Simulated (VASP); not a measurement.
# BaMg2H3 (P-3m1) in VASP: a series of runs

Runs on BaMg2H3. Level: PBE. Tasks: relaxation of cell and atoms.

Everything below comes from runs of VASP 6.6.1. Logs are shortened: lines on timing, memory, paths and dates and some standing lists are left out, and cuts for length are marked.

## 1. The cell of the first run

Symmetry: P-3m1, No. 164, trigonal system. The conventional cell has a = 3.594 Å, b = 3.594 Å, c = 8.743 Å, α = 90.00°, β = 90.00°, γ = 120.00°. Ba (site symmetry -3m) has 6 H at 3.00 Å and 6 Ba at 3.59 Å and 6 Mg at 3.87 Å within 3.9 Å. Mg (site symmetry 3m) has 6 H at 2.35 Å and 3 Mg at 3.03 Å within 3.1 Å. H (site symmetry 3m) has 3 Mg at 2.35 Å and 3 Ba at 3.00 Å and 3 H at 3.03 Å within 3.1 Å. H (site symmetry -3m) has 6 Mg at 2.35 Å and 6 H at 3.03 Å within 3.1 Å.

## 2. Relaxation of cell and atoms, PBE

Contents of INCAR:

```
PREC = Accurate ; ENCUT = 600
EDIFF = 1E-7 ; ISMEAR = 0
SIGMA = 0.1 ; LREAL = F
LASPH = T ; NELM = 120
ALGO = Normal ; ISIF = 3
LWAVE = F ; LCHARG = F
GGA = PE ; IBRION = 2
NSW = 90 ; EDIFFG = -0.04
GGA_COMPAT = F ; NELMIN = 4
```

Contents of KPOINTS:

```
regular mesh
0
Gamma
  6 6 2
```

Contents of POSCAR:

```
BaMg2H3
1.0
    3.5944968400      0.0000000000      0.0000000000
   -1.7972484200      3.1129255700      0.0000000000
    0.0000000000      0.0000000000      8.7431047000
Ba Mg H
1 2 3
Direct
    0.0000000000      0.0000000000      0.0000000000
    0.3333333300      0.6666666700      0.3738907100
    0.6666666700      0.3333333300      0.6261092900
    0.3333333300      0.6666666700      0.7522185800
    0.6666666700      0.3333333300      0.2477814200
    0.0000000000      0.0000000000      0.5000000000
```

Potentials or basis: VASP PAW PBE potentials, release 64 (Ba_sv, Mg_sv, H).

On the command line:

```sh
> cat potpaw_PBE.64/Ba_sv/POTCAR potpaw_PBE.64/Mg_sv/POTCAR potpaw_PBE.64/H/POTCAR > POTCAR
> mpirun -np 1 vasp_std > vasp.out
```

OUTCAR:

```text
PREC = Accurate
   ENCUT = 600
   EDIFF = 1E-7
   ISMEAR = 0
   LREAL = F
   LASPH = T
   NELM = 120
   ISIF = 3
   GGA = PE
   IBRION = 2
   NSW = 90
   EDIFFG = -0.04
   NELMIN = 4

 ion  position               nearest neighbor table
   1  0.000  0.000  0.000-
   2  0.333  0.667  0.374-
   3  0.667  0.333  0.626-
   4  0.333  0.667  0.752-
   5  0.667  0.333  0.248-
   6  0.000  0.000  0.500-

  LATTYP: Found a hexagonal cell.
 ALAT       =     3.5944968400
 C/A-ratio  =     2.4323584327

  Lattice vectors:

 A1 = (   3.5944968400,   0.0000000000,   0.0000000000)
 A2 = (  -1.7972484200,   3.1129255700,   0.0000000000)
 A3 = (   0.0000000000,   0.0000000000,   8.7431047000)

Analysis of symmetry for initial positions (statically):
=====================================================================
 Subroutine PRICEL returns:
 Original cell was already a primitive cell.

 Routine SETGRP: Setting up the symmetry group for a
 hexagonal supercell.

 Subroutine GETGRP returns: Found 12 space group operations
 (whereof 12 operations were pure point group operations)
 out of a pool of 24 trial point group operations.

The static configuration has the point symmetry D_3d.

Analysis of symmetry for dynamics (positions and initial velocities):
=====================================================================
 Subroutine PRICEL returns:
 Original cell was already a primitive cell.

 Routine SETGRP: Setting up the symmetry group for a
 hexagonal supercell.

 Subroutine GETGRP returns: Found 12 space group operations
 (whereof 12 operations were pure point group operations)
 out of a pool of 24 trial point group operations.

The dynamic configuration has the point symmetry D_3d.

 Subroutine INISYM returns: Found 12 space group operations
 (whereof 12 operations are pure point group operations),
 and found     1 'primitive' translations

----------------------------------------------------------------------------------------

                                     Primitive cell

  volume of cell :      97.8301

  direct lattice vectors                    reciprocal lattice vectors
     3.594496840  0.000000000  0.000000000     0.278203054  0.160620609  0.000000000
    -1.797248420  3.112925570  0.000000000     0.000000000  0.321241217  0.000000000
     0.000000000  0.000000000  8.743104700     0.000000000  0.000000000  0.114375846

  length of vectors
     3.594496840  3.594496834  8.743104700     0.321241217  0.321241217  0.114375846

  position of ions in fractional coordinates (direct lattice)
     0.000000000  0.000000000  0.000000000
     0.333333330  0.666666670  0.373890710
     0.666666670  0.333333330  0.626109290
     0.333333330  0.666666670  0.752218580
     0.666666670  0.333333330  0.247781420
     0.000000000  0.000000000  0.500000000

  ion indices of the primitive-cell ions
   primitive index   ion index
                 1           1
                 2           2
                 3           3
                 4           4
                 5           5
                 6           6

----------------------------------------------------------------------------------------

 KPOINTS: regular mesh

Automatic generation of k-mesh.
 Grid dimensions read from file:
 generate k-points for:    6    6    2

 Generating k-lattice:

  Cartesian coordinates                     Fractional coordinates (reciprocal lattice)
     0.046367176  0.026770101  0.000000000     0.166666667 -0.000000000  0.000000000
     0.000000000  0.053540203  0.000000000     0.000000000  0.166666667  0.000000000
     0.000000000  0.000000000  0.057187923     0.000000000  0.000000000  0.500000000

  Length of vectors
     0.053540203  0.053540203  0.057187923

  Shift w.r.t. Gamma in fractional coordinates (k-lattice)
     0.000000000  0.000000000  0.000000000

 Subroutine IBZKPT returns following result:
 ===========================================

 Found     14 irreducible k-points:

 Following reciprocal coordinates:
            Coordinates               Weight
  0.000000  0.000000  0.000000      1.000000
  0.166667 -0.000000  0.000000      6.000000
  0.333333 -0.000000  0.000000      6.000000
  0.500000 -0.000000  0.000000      3.000000
  0.166667  0.166667  0.000000      6.000000
  0.333333  0.166667  0.000000     12.000000
  0.333333  0.333333  0.000000      2.000000
  0.000000  0.000000  0.500000      1.000000
  0.166667 -0.000000  0.500000      6.000000
  0.333333 -0.000000  0.500000      6.000000
  0.500000 -0.000000  0.500000      3.000000
  0.166667  0.166667  0.500000      6.000000
  0.333333  0.166667  0.500000     12.000000
  0.333333  0.333333  0.500000      2.000000
   k-points           NKPTS =     14   k-points in BZ     NKDIM =     14   number of bands    NBANDS=     20
   number of dos      NEDOS =    301   number of ions     NIONS =      6
   total plane-waves  NPLWV =  63000
   dimension x,y,z NGX =    30 NGY =   30 NGZ =   70
   dimension x,y,z NGXF=    60 NGYF=   60 NGZF=  140
   ions per type =               1   2   3
   NGX,Y,Z   is equivalent  to a cutoff of  13.88, 13.88, 13.31 a.u.
   NGXF,Y,Z  is equivalent  to a cutoff of  27.75, 27.75, 26.62 a.u.
 SYSTEM =  unknown system
   PREC   = accura    normal or accurate (medium, high low for compatibility)
   ISTART =      0    job   : 0-new  1-cont  2-samecut
   ICHARG =      2    charge: 1-file 2-atom 10-const
   ISPIN  =      1    spin polarized calculation?
   LNONCOLLINEAR =      F non collinear calculations
   LSORBIT =      F    spin-orbit coupling
   LASPH  =      T    aspherical Exc in radial PAW
   ENCUT  =  600.0 eV  44.10 Ry    6.64 a.u.   7.18  7.18 17.46*2*pi/ulx,y,z
   NELM   =    120;   NELMIN=  4; NELMDL= -5     # of ELM steps
   EDIFF  = 0.1E-06   stopping-criterion for ELM
   LREAL  =      F    real-space projection
   EDIFFG = -.4E-01   stopping-criterion for IOM
   NSW    =     90    number of steps for IOM
   IBRION =      2    ionic relax: 0-MD 1-quasi-New 2-CG
   NFREE  =      1    steps in history (QN), initial steepest desc. (CG)
   ISIF   =      3    stress and relaxation
   ISYM   =      2    0-nonsym 1-usesym 2-fastsym
   POTIM  = 0.5000    time-step for ionic-motion
   TEBEG  =    0.0;   TEEND  =   0.0 temperature during run
   PSTRESS=    0.0 pullay stress
   NELECT =      33.0000    total number of electrons
   NUPDOWN=      -1.0000    fix difference up-down
   EMIN   =  10.00;   EMAX   =-10.00  energy-range for DOS
   EFERMI =   0.00;   METHOD = LEGACY
   ISMEAR =     0;   SIGMA  =   0.10  broadening in eV -4-tet -1-fermi 0-gaus
   EFERMI_NEDOS =   21; number of points for ismear=-14 and -15
   IALGO  =     38    algorithm
   IMIX   =      4    mixing-type and parameters
     AMIX     =   0.40;   BMIX     =  1.00
     AMIX_MAG =   1.60;   BMIX_MAG =  1.00
  volume/ion in A,a.u.               =      16.31       110.03
  Fermi-wavevector in a.u.,A,eV,Ry     =   1.139608  2.153546 17.669958  1.298705
  Thomas-Fermi vector in A             =   2.276311
   LORBIT       =      0    0 simple, 1 ext, 2 COOP (PROOUT), +10 PAW based schemes
   GGA     = PE    functional components
   LHFCALC =     F    Hartree Fock is set to
   AEXX    =    0.0000 exact exchange contribution
   IVDW    =     0    specifies the selected vdW correction
   LEPSILON=     F    determine dielectric tensor
   LRPA    =     F    only Hartree local field effects (RPA)
 conjugate gradient relaxation of ions
 non-spin polarized calculation
 Gauss-broadening in eV      SIGMA  =   0.10
  energy-cutoff  :      600.00
  volume of cell :       97.83
 maximum number of plane-waves:      3291
 NGX is ok and might be reduce to    30
   NGX = 15   NGY = 15   NGZ = 35

--------------------------------------- Ionic step        1  -------------------------------------------

 number of electron      33.0000019 magnetization

 Free energy of the ion-electron system (eV)
  ---------------------------------------------------
  ext. energy  EPLUGINS =         0.00000000
  ---------------------------------------------------
  free energy    TOTEN  =       -14.24683498 eV

  energy without entropy =      -14.23211672  energy(sigma->0) =      -14.23947585

------------------------ aborting loop because EDIFF is reached ----------------------------------------

  FORCE on cell =-STRESS in cart. coord.  units (eV):
  Direction    XX          YY          ZZ          XY          YZ          ZX
  --------------------------------------------------------------------------------------
  -------------------------------------------------------------------------------------
  Total       -0.0831231     -0.0831231     -1.3933492      0.0000000      0.0000000      0.0000000
  in kB       -1.3613183     -1.3613183    -22.8190754      0.0000000      0.0000000      0.0000000
  external PRESSURE =      -8.5139040 kB  Pullay stress =       0.0000000 kB
[... 265 lines left out ...]
  energy  without entropy=      -14.3565434820  energy(sigma->0) =      -14.36398249

--------------------------------------- Ionic step        8  -------------------------------------------

 number of electron      32.9999970 magnetization

 Free energy of the ion-electron system (eV)
  ---------------------------------------------------
  ext. energy  EPLUGINS =         0.00000000
  ---------------------------------------------------
  free energy    TOTEN  =       -14.37930798 eV

  energy without entropy =      -14.36162600  energy(sigma->0) =      -14.37046699

 E-fermi :   3.1119     XC(G=0):  -9.0249

 val. band max:        3.0958812291   @ k =   0.3333  -0.0000   0.5000
 cond. band min:       3.1404330240   @ k =   0.1667   0.1667   0.0000
 fundamental gap:      0.0445517949
 Fermi energy:         3.1118989301

 k-point     1 :       0.0000    0.0000    0.0000
  band No.  band energies     occupation
      1     -73.5446      2.00000
      2     -73.5429      2.00000
      3     -40.3162      2.00000
      4     -40.3162      2.00000
      5     -40.3139      2.00000
      6     -40.3119      2.00000
[... 12 lines left out ...]
     19       5.6086      0.00000
[... 331 lines left out ...]
  FREE ENERGIE OF THE ION-ELECTRON SYSTEM (eV)
  ---------------------------------------------------
  free  energy   TOTEN  =       -14.3793079814 eV

  energy  without entropy=      -14.3616260033  energy(sigma->0) =      -14.37046699

 reached required accuracy - stopping structural energy minimisation
```

Wall time 2.5 min (1 thread of Intel Xeon 6975P-C (Granite Rapids), shared host); peak memory 0.27 GiB.

What came out:

| Property | Result |
| --- | --- |
| Free energy | -14.3793 eV |
| Relaxed volume | 15.89 Å³/atom |
| Relaxed cell | a = 3.656 Å, b = 3.656 Å, c = 8.236 Å, α = 90.00°, β = 90.00°, γ = 120.00° |
| Space group after relaxing (to 0.1 Å) | P-3m1 (No. 164) |
| Energy gained by relaxing | 22.1 meV/atom |
| Ionic steps | 8 |
| Pressure after relaxing | 0.1 GPa |
| Largest force after relaxing | 0.022 eV/Å |
| Band gap on the k mesh | zero (an odd number of electrons rules out a gap without spin polarisation) |

Forces on the atoms (eV/Å):
```
Ba   0.000  0.000  0.000
Mg   0.000  0.000 -0.010
Mg   0.000  0.000  0.010
H    0.000  0.000  0.022
H    0.000  0.000 -0.022
H    0.000  0.000  0.000
```

Stress tensor (GPa, compression positive):
```
0.03 0.00 0.00
0.00 0.03 0.00
0.00 0.00 0.11
```

The path:
| step | energy change (eV) | largest force (eV/Å) | pressure (GPa) | volume (Å³) |
| --- | --- | --- | --- | --- |
| 1 | 0.0000 | 0.5040 | -0.85 | 97.83 |
| 2 | -0.0377 | 0.4119 | -0.56 | 96.60 |
| 3 | -0.0997 | 0.1582 | 0.63 | 92.95 |
| 4 | -0.1018 | 0.1605 | 1.00 | 92.04 |
| 5 | -0.1154 | 0.1486 | 0.37 | 93.70 |
| 6 | -0.1193 | 0.1399 | -0.18 | 95.31 |
| 7 | -0.1246 | 0.1101 | -0.13 | 95.31 |
| 8 | -0.1325 | 0.0220 | 0.06 | 95.32 |

Final structure:
```yaml
crystal:
  lattice:
    - [3.65560, 0.00000, 0.00000]
    - [-1.82780, 3.16585, 0.00000]
    - [0.00000, 0.00000, 8.23611]
  atoms:
    - { symbol: Ba, position: [0.00000, 0.00000, 0.00000] }
    - { symbol: Mg, position: [0.33333, 0.66667, 0.35818] }
    - { symbol: Mg, position: [0.66667, 0.33333, 0.64182] }
    - { symbol: H, position: [0.33333, 0.66667, 0.76875] }
    - { symbol: H, position: [0.66667, 0.33333, 0.23125] }
    - { symbol: H, position: [0.00000, 0.00000, 0.50000] }
```

Levels at points of the mesh, in eV from the Fermi level:
| k point | band 13 | band 14 | band 15 | band 16 | band 17 | band 18 | band 19 | band 20 |
| --- | --- | --- | --- | --- | --- | --- | --- | --- |
| (0.00, 0.00, 0.00) | -8.19 | -5.39 | -4.65 | -0.31 | 2.40 | 2.40 | 2.50 | 3.71 |
| (0.50, 0.00, 0.00) | -5.61 | -4.65 | -4.56 | -1.51 | -1.10 | 0.82 | 0.88 | 2.72 |
| (0.00, 0.00, 0.50) | -7.89 | -6.44 | -3.58 | -0.88 | 2.40 | 2.40 | 3.35 | 4.19 |
| (0.50, 0.00, 0.50) | -5.40 | -5.30 | -3.82 | -2.11 | -0.77 | -0.04 | 1.06 | 2.75 |

Caveat: the cutoff is under 1.25 times the usual one of these potentials, so pressure, stress and relaxed cells hold a basis-set (Pulay) error; spin-orbit coupling is left out, which moves the levels of the heavy elements.

## 3. Relaxation of cell and atoms, PBE

Changes to INCAR since step 2:

```diff
@@ -1,2 +1,2 @@
-PREC = Accurate ; ENCUT = 600
+PREC = Accurate ; ENCUT = 750
 EDIFF = 1E-7 ; ISMEAR = 0
```

KPOINTS is that of step 2.

POSCAR is that of step 2.

Potentials or basis: VASP PAW PBE potentials, release 64 (Ba_sv, Mg_sv, H).

On the command line:

```sh
> cat potpaw_PBE.64/Ba_sv/POTCAR potpaw_PBE.64/Mg_sv/POTCAR potpaw_PBE.64/H/POTCAR > POTCAR
> mpirun -np 1 vasp_std > vasp.out
```

OUTCAR:

```text
PREC = Accurate
   ENCUT = 750
   EDIFF = 1E-7
   ISMEAR = 0
   LREAL = F
   LASPH = T
   NELM = 120
   ISIF = 3
   GGA = PE
   IBRION = 2
   NSW = 90
   EDIFFG = -0.04
   NELMIN = 4

 ion  position               nearest neighbor table
   1  0.000  0.000  0.000-
   2  0.333  0.667  0.374-
   3  0.667  0.333  0.626-
   4  0.333  0.667  0.752-
   5  0.667  0.333  0.248-
   6  0.000  0.000  0.500-

  LATTYP: Found a hexagonal cell.
 ALAT       =     3.5944968400
 C/A-ratio  =     2.4323584327

[... 180 lines left out ...]
------------------------ aborting loop because EDIFF is reached ----------------------------------------

  FORCE on cell =-STRESS in cart. coord.  units (eV):
  Direction    XX          YY          ZZ          XY          YZ          ZX
  --------------------------------------------------------------------------------------
  -------------------------------------------------------------------------------------
  Total       -0.1798625     -0.1798625     -1.5110477      0.0000000      0.0000000      0.0000000
  in kB       -2.9456326     -2.9456326    -24.7466390      0.0000000      0.0000000      0.0000000
  external PRESSURE =     -10.2126347 kB  Pullay stress =       0.0000000 kB
[... 267 lines left out ...]
--------------------------------------- Ionic step        8  -------------------------------------------

 number of electron      33.0000010 magnetization

 Free energy of the ion-electron system (eV)
  ---------------------------------------------------
  ext. energy  EPLUGINS =         0.00000000
  ---------------------------------------------------
  free energy    TOTEN  =       -14.35671156 eV

  energy without entropy =      -14.33989807  energy(sigma->0) =      -14.34830481

 E-fermi :   3.1342     XC(G=0):  -9.0394

 val. band max:        3.1138564511   @ k =   0.3333  -0.0000   0.5000
 cond. band min:       3.1759417504   @ k =   0.1667   0.1667   0.0000
 fundamental gap:      0.0620852993
 Fermi energy:         3.1341982368

 k-point     1 :       0.0000    0.0000    0.0000
  band No.  band energies     occupation
      1     -73.5153      2.00000
      2     -73.5135      2.00000
      3     -40.2824      2.00000
      4     -40.2824      2.00000
      5     -40.2805      2.00000
      6     -40.2782      2.00000
[... 344 lines left out ...]
  FREE ENERGIE OF THE ION-ELECTRON SYSTEM (eV)
  ---------------------------------------------------
  free  energy   TOTEN  =       -14.3567115569 eV

  energy  without entropy=      -14.3398980687  energy(sigma->0) =      -14.34830481

 reached required accuracy - stopping structural energy minimisation
```

CONTCAR:

```text
BaMg2H3
   1.00000000000000
     3.6438520637266132   -0.0000000000000000    0.0000000000000000
    -1.8219260318633066    3.1556684472648882    0.0000000000000000
    -0.0000000000000000    0.0000000000000000    8.2567946046764380
  Ba              Mg              H
     1     2     3
Direct
     0.0000000000000000    0.0000000000000000    0.0000000000000000
     0.3333333300000021    0.6666666699999979    0.3578824337396386
     0.6666666699999979    0.3333333300000021    0.6421175662603615
     0.3333333300000021    0.6666666699999979    0.7672128934295582
     0.6666666699999979    0.3333333300000021    0.2327871065704418
     0.0000000000000000    0.0000000000000000    0.5000000000000000

  0.00000000E+00  0.00000000E+00  0.00000000E+00
  0.00000000E+00  0.00000000E+00  0.00000000E+00
  0.00000000E+00  0.00000000E+00  0.00000000E+00
  0.00000000E+00  0.00000000E+00  0.00000000E+00
  0.00000000E+00  0.00000000E+00  0.00000000E+00
  0.00000000E+00  0.00000000E+00  0.00000000E+00
```

Wall time 2.7 min (1 thread of AMD EPYC 9R45 (Zen 5), shared host); peak memory 0.27 GiB.

What came out:

| Property | Result |
| --- | --- |
| Free energy | -14.3567 eV |
| Relaxed volume | 15.82 Å³/atom |
| Relaxed cell | a = 3.644 Å, b = 3.644 Å, c = 8.257 Å, α = 90.00°, β = 90.00°, γ = 120.00° |
| Space group after relaxing (to 0.1 Å) | P-3m1 (No. 164) |
| Energy gained by relaxing | 22.1 meV/atom |
| Ionic steps | 8 |
| Pressure after relaxing | 0.0 GPa |
| Largest force after relaxing | 0.036 eV/Å |
| Band gap on the k mesh | zero (an odd number of electrons rules out a gap without spin polarisation) |

Forces on the atoms (eV/Å):
```
Ba   0.000  0.000  0.000
Mg   0.000  0.000  0.006
Mg   0.000  0.000 -0.006
H    0.000  0.000  0.036
H    0.000  0.000 -0.036
H    0.000  0.000  0.000
```

Step by step:
```csv
step,energy change (eV),largest force (eV/Å),pressure (GPa),volume (Å³)
1,0.0000,0.5006,-1.02,97.83
2,-0.0400,0.4130,-0.63,96.36
3,-0.0987,0.1571,0.96,92.00
4,-0.0990,0.1576,1.14,91.62
5,-0.1156,0.1484,0.45,93.25
6,-0.1202,0.1422,-0.13,94.79
7,-0.1249,0.1155,-0.10,94.83
8,-0.1329,0.0357,0.01,94.94
```

Final structure:
```yaml
crystal:
  lattice:
    - [3.64385, 0.00000, 0.00000]
    - [-1.82193, 3.15567, 0.00000]
    - [0.00000, 0.00000, 8.25679]
  atoms:
    - { symbol: Ba, position: [0.00000, 0.00000, 0.00000] }
    - { symbol: Mg, position: [0.33333, 0.66667, 0.35788] }
    - { symbol: Mg, position: [0.66667, 0.33333, 0.64212] }
    - { symbol: H, position: [0.33333, 0.66667, 0.76721] }
    - { symbol: H, position: [0.66667, 0.33333, 0.23279] }
    - { symbol: H, position: [0.00000, 0.00000, 0.50000] }
```

Caveat: spin-orbit coupling is left out, which moves the levels of the heavy elements.

The «fundamental gap» in VASP's log is the distance between the sampled levels on either side of the Fermi energy, which even a metal has on a finite mesh.

A closer look at the VASP input:

A setting needs another look in one of the VASP runs behind these results (BaMg2H3, PBE, 6×6×2 mesh, Ba_sv Mg_sv). ENCUT = 600 eV leaves little margin over the default cutoff (ENMAX) of the Mg_sv potential. An incomplete basis shows most in the stress, where it acts as a false pressure (Pulay stress), and so also in a relaxed cell. The usual choice for stresses is about 1.3 times the largest ENMAX.

So the calculation was run again with this line in the INCAR, and nothing else changed:

```
ENCUT = 650
```

|  | first run | second run |
| --- | --- | --- |
| relaxed volume per atom (Å³) | 15.89 | 15.83 |
| relaxed length of the first cell vector (Å) | 3.656 | 3.647 |
| relaxed length of the third cell vector (Å) | 8.236 | 8.243 |

Here the values hardly move, which could only be known by checking.

Both runs used VASP 6.6.1, the later one in a build with local bug fixes that don't change this comparison. The second took 161 s on one core of an Intel Xeon 6975P-C, on a shared host.
